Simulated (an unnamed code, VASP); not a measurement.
# Cross-check of MoS2 between VASP and the unnamed code

Aim: how closely do two programs agree when they are given the same cell, functional and k mesh? The cell is taken from a series of runs on this material, whose earlier steps may have relaxed, scaled, displaced or heated it; both programs get it as it stands.

Calculated with the unnamed code; plane waves, with VASP 6.6.1 beside it; PBEsol.

## 1. Starting point

The cell holds 3 atoms: 1 Mo and 2 S. Cell: a = 3.205 Å, b = 3.205 Å, c = 29.504 Å, α = 90.0°, β = 90.0°, γ = 120.0°. Vacuum lies along c.

## 2. The unnamed code: zone-centre phonons, PBEsol, pair 1

The unnamed code runs on its PAW soft_1 files.

Second derivatives magnify differences that forces hide, and they need a tight electronic threshold.

The input, input.yaml:

```yaml
crystal:
  lattice:
    - [3.2054007808, 0.0, 0.0]
    - [-1.6027003904, 2.7759585055, 0.0]
    - [0.0, 0.0, 29.504]
  atoms:
    - { symbol: Mo, position: [0.0, 0.0, 0.3389370933] }
    - { symbol: S, position: [0.3333333333, 0.6666666667, 0.3915817841] }
    - { symbol: S, position: [0.6666666667, 0.3333333333, 0.2862924025] }
  periodic: [true, true, false]
kpoints:
  mp_grid: { grid: [15, 15, 1] }
hamiltonian:
  xc: pbesol
  pseudopotentials: { kind: paw, paw: { folder: soft_1 }, xc_functional: pbe }
scf:
  occupations: { method: methfessel_paxton, width: 0.2 }
output:
  eigenvalues: true
phonons:
  method: dfpt
```

Started as:

```sh
dft run input.yaml --threads 4 --pin off --max-ram 16384MiB --backend cpu --events-out ev --progress --plain --runs-dir out
```

Numbers of over 12 decimals in the logs are rounded to 6 here.

What it wrote:

```text
Warning: crystal.symmetry: narrowed to the stabiliser of the run's FFT grids — unitary ops 12 → 6. A phonons.method: dfpt run fills in the rows of the dynamical matrix that it does not solve by its symmetry operations, which is exact only for operations that map its FFT grids onto themselves: filled in by any other, the frequencies could depend on the order in which like atoms are typed, or, by more than the grids' own error, on where the crystal sits among the grids' points. Excluded: 6 operations. The run can therefore solve more perturbations, solve them on more k-points, or both, and cost more. [rest of the remark cut]
Engine: dft, aarch64-unknown-linux-gnu
Pseudopotentials: kind: paw
Pseudopotential: Mo, paw, valence charge 14, recommended cutoff 420 eV (normal), soft_1/Mo.paw
Pseudopotential: S, paw, valence charge 6, recommended cutoff 420 eV (normal), soft_1/S.paw
Functional definition: PBEsol
  exchange = pbesol_x
  correlation = pbesol_c
Crystal: 3 atoms, lattice volume = 262.528 Å³
Basis set: ecut = 420 eV, 5199 PW (Γ), exchange–correlation on 48×48×400 points (8 copies of the dense FFT grid, shifted against one another)
Bands: 17, of which v1, the nominal top of the filled ones, is band 13 counted from 1 (12 counted from 0)
Symmetry: 12 space group operations
k-points: 64 of 225 (irreducible under 2 space group operations, time reversal used)
Non-local potential: Mo, projectors of the file, l = 0: 3, l = 1: 2, l = 2: 2, l = 3: 1
Non-local potential: S, projectors of the file, l = 0: 2, l = 1: 2, l = 2: 1
PAW form: soft (Blöchl's): semilocal exchange-correlation on the pseudo side does not see the compensation charge
PAW frozen core: Mo, regenerated for the run's functional, and the local potential with it (the file was generated under x = pbe(κ = 0.804, μ = 0.219515), c = pbe(β = 0.066725))
PAW frozen core: S, regenerated for the run's functional, and the local potential with it (the file was generated under x = pbe(κ = 0.804, μ = 0.219515), c = pbe(β = 0.066725))
PAW one-centre angular grid: Mo, 590 points (default); XC on 64 Gauss nodes
PAW one-centre angular grid: S, 110 points (default); XC on 64 Gauss nodes
Initial density: superposition of atomic densities (neutral atoms: chi_scale 0, normalization atom)
Initial wavefunctions: pseudopotential atomic-orbital guess
Functional: x = pbesol(κ = 0.804, μ = 0.123457), c = pbesol(β = 0.046)
SCF iter   1: F=—  HF=-6670.905848 eV  |F-HF|=—  |Δ(HF+E_count)|=         —  Δρ=4.10e-2  dr2=7.30e0  ethr=3.10e-3  ⟨swp⟩=15.6  Hψ=11570  notcnv=0
preconditioner: auto → LDOS  [metal: Δε(μ)=0.052 eV  Ē_g=8.749 eV  σ=0.200 eV  W_gap=0.21  n_scr=16 (ndim 8)  ℏωp=9.7 eV  f_vac=0.756  D(μ)=0.90/eV (n_scr^D=6)  β→1.0]
SCF iter   2: F=—  HF=-6670.336318 eV  |F-HF|=—  |Δ(HF+E_count)|=   5.70e-1  S|Δr|=    0.00e0  Δρ=3.90e-2  dr2=6.63e0  ethr=3.10e-3  ⟨swp⟩=5.5  Hψ=4187  notcnv=0
SCF iter   3: F=—  HF=-6669.325689 eV  |F-HF|=—  |Δ(HF+E_count)|=    1.01e0  S|Δr|=    0.00e0  Δρ=7.50e-3  dr2=3.26e-1  ethr=3.10e-3  ⟨swp⟩=3.9  Hψ=3176  notcnv=0
SCF iter   4: F=—  HF=-6669.284562 eV  |F-HF|=—  |Δ(HF+E_count)|=   4.11e-2  S|Δr|=    0.00e0  Δρ=1.76e-3  dr2=1.06e-2  ethr=1.25e-3  ⟨swp⟩=2.3  Hψ=1930  notcnv=0
SCF iter   5: F=—  HF=-6669.283607 eV  |F-HF|=—  |Δ(HF+E_count)|=   9.54e-4  S|Δr|=    0.00e0  Δρ=5.88e-4  dr2=1.70e-3  ethr=4.09e-5  ⟨swp⟩=3.3  Hψ=2654  notcnv=0
SCF iter   6: F=—  HF=-6669.283495 eV  |F-HF|=—  |Δ(HF+E_count)|=   1.12e-4  S|Δr|=    0.00e0  Δρ=7.77e-5  dr2=8.12e-6  ethr=6.54e-6  ⟨swp⟩=3.3  Hψ=1994  notcnv=0
SCF iter   7: F=—  HF=-6669.283504 eV  |F-HF|=—  |Δ(HF+E_count)|=   8.77e-6  S|Δr|=    0.00e0  Δρ=3.48e-5  dr2=2.37e-6  ethr=3.12e-8  ⟨swp⟩=4.5  Hψ=3113  notcnv=0
SCF iter   8: F=—  HF=-6669.283377 eV  |F-HF|=—  |Δ(HF+E_count)|=   1.27e-4  S|Δr|=    0.00e0  Δρ=1.56e-5  dr2=1.60e-6  ethr=9.10e-9  ⟨swp⟩=2.7  Hψ=2085  notcnv=0
SCF iter   9: F=—  HF=-6669.283377 eV  |F-HF|=—  |Δ(HF+E_count)|=   1.68e-7  S|Δr|=    0.00e0  Δρ=2.89e-6  dr2=4.86e-8  ethr=6.15e-9  ⟨swp⟩=2.3  Hψ=1592  notcnv=0
SCF iter  10: F=—  HF=-6669.283377 eV  |F-HF|=—  |Δ(HF+E_count)|=   6.35e-9  S|Δr|=    0.00e0  Δρ=1.15e-6  dr2=5.88e-9  ethr=1.87e-10  ⟨swp⟩=3.6  Hψ=2674  notcnv=0
SCF iter  11: F=—  HF=-6669.283377 eV  |F-HF|=—  |Δ(HF+E_count)|=  4.52e-10  S|Δr|=    0.00e0  Δρ=1.21e-7  dr2=3.42e-11  ethr=2.26e-11  ⟨swp⟩=3.5  Hψ=2304  notcnv=0
SCF iter  12: F=-6669.283377 eV  HF=-6669.283377 eV  |F-HF|=2.82e-11  |Δ(HF+E_count)|=  5.88e-10  S|Δr|=    0.00e0  Δρ=2.57e-8  dr2=1.55e-12  ethr=1.00e-12  ⟨swp⟩=16.8  Hψ=10569  notcnv=0
SCF 1 converged in 12 iterations: F = -6669.283377 eV  dr2 = 1.55e-12
  greatest PAW one-centre occupation: 0.999 electrons in one spin orbital (limit 2), on the Mo atom at site 0 (counted from 0), in its partial waves of l = 0
DFPT response loops at Γ: preconditioner auto → none (partly filled bands, converged f_vac=0.764); β = 0.50; Broyden in place of MSR1
SCF converged after 12 iterations
Stability not checked: this state was not tested for a lower state beside it, because cold or Methfessel-Paxton smearing, or corrected tetrahedra, fill the levels in a way that the test cannot read (fill_not_monotonic; see scf.lower_state_search)
Free energy (F): -6669.283377 eV
Harris-Foulkes:  -6669.283377 eV  (|F-HF|=2.82e-11)
Internal energy: -6669.283531 eV  (E = F + TS)
E sigma→0 (E₀):  -6669.283416 eV
Entropy (-TS):   0.000154 eV (0.051 meV/atom)
Fermi energy:    -5.102473 eV
Step filling:    the computed levels leave a gap of 0.0006 eV = 0.0 smearing widths at the electron count; against every level under it full and every level over it empty, smearing changes F+E_penalty+E_count by -1.320 meV and its σ→0 estimate by -1.358 meV
--- Per-component energies (eV) ---
  E_band       = -577.256074
  E_kinetic    = 632.385121
  E_local      = -42718.756425  (includes V_loc(G=0)·N_el)
  E_nonlocal   = 219.244458
  E_hartree    = 20926.578293
  E_xc         = -350.630085
  E_vxc        = -383.563237  (∫ρ·V_xc dr)
  E_paw        = -4338.546981  (= ΣΔE_a)
  E_vpaw       = -179.722760  (= ΣTr[D̂ρ^β])
  E_aug_tail   = 0.000043  (compensation charges beyond the density's cutoff)
  E_ewald      = 18960.108848
  E_core_change = 0.333199  (= ΣΔE_core)
  E_smearing   = 0.000154  (= −TS)
  E_closure    = 0.000000  (closes the sum)
  Σ components = -6669.283377   (vs F -6669.283377, Δ=0.00e0)
--- Band table (eV; the first three rows and the last of 64) ---
  k-point 0: bands = [... 9 lower, -8.0183, -6.1432, -6.1432, -5.9255, -5.4364, -5.4364, -1.8697, -1.8697]
  k-point 1: bands = [... 9 lower, -7.7951, -6.5906, -6.4318, -5.9957, -5.2092, -5.1539, -2.1264, -1.9133]
  k-point 2: bands = [... 9 lower, -7.6948, -7.2981, -6.8461, -6.0947, -4.9367, -4.7603, -2.5896, -1.9916]
  k-point 63: bands = [... 9 lower, -9.3031, -9.0291, -7.9587, -5.4614, -4.8933, -3.6134, -2.9226, -1.0840]
--- Phonons (Γ-DFPT): 6 representative perturbations + reference, on 64 of 225 k-points (Σ response iterations 33) ---
  ASR residual: 7.790e-5 → 0.000e0 eV/Å²; symmetrization residual: 1.189e-5 eV/Å²
  The last average, over the group as it would stand without the narrowing to the FFT grids, took up to 1.839e-6 eV/Å² of the zone centre's force constants
  ASR residual per site (eV/Å²): 7.79e-5 5.70e-6 8.03e-6
  Γ frequencies (cm⁻¹): 0.00 0.00 0.00 217.50 217.50 259.62 259.62 356.00 401.54
  non-analytic LO–TO correction: not included (Born effective charges unavailable; polar crystals: no LO–TO splitting at Γ)
```

Run time: 57 s. Hardware: 4 threads of Arm Neoverse V2, shared host; peak memory 1.3 GiB.

(Part 1 of 3 ends here.)

[Lines on the potential files, build, host, timing and source positions are cut from VASP's logs without a mark.]

[Logs are printed without paths, hosts, clocks, repeated set-up lines and the standing remarks that a program may print on its own settings, such as how far it seeks lower states.]

[Hosts, paths, dates, database ids (printed as entryN), source tags and the programs' standing remarks are cut or masked in the printed files.]

[VASP runs that did not converge can be left out without a line of their own.]
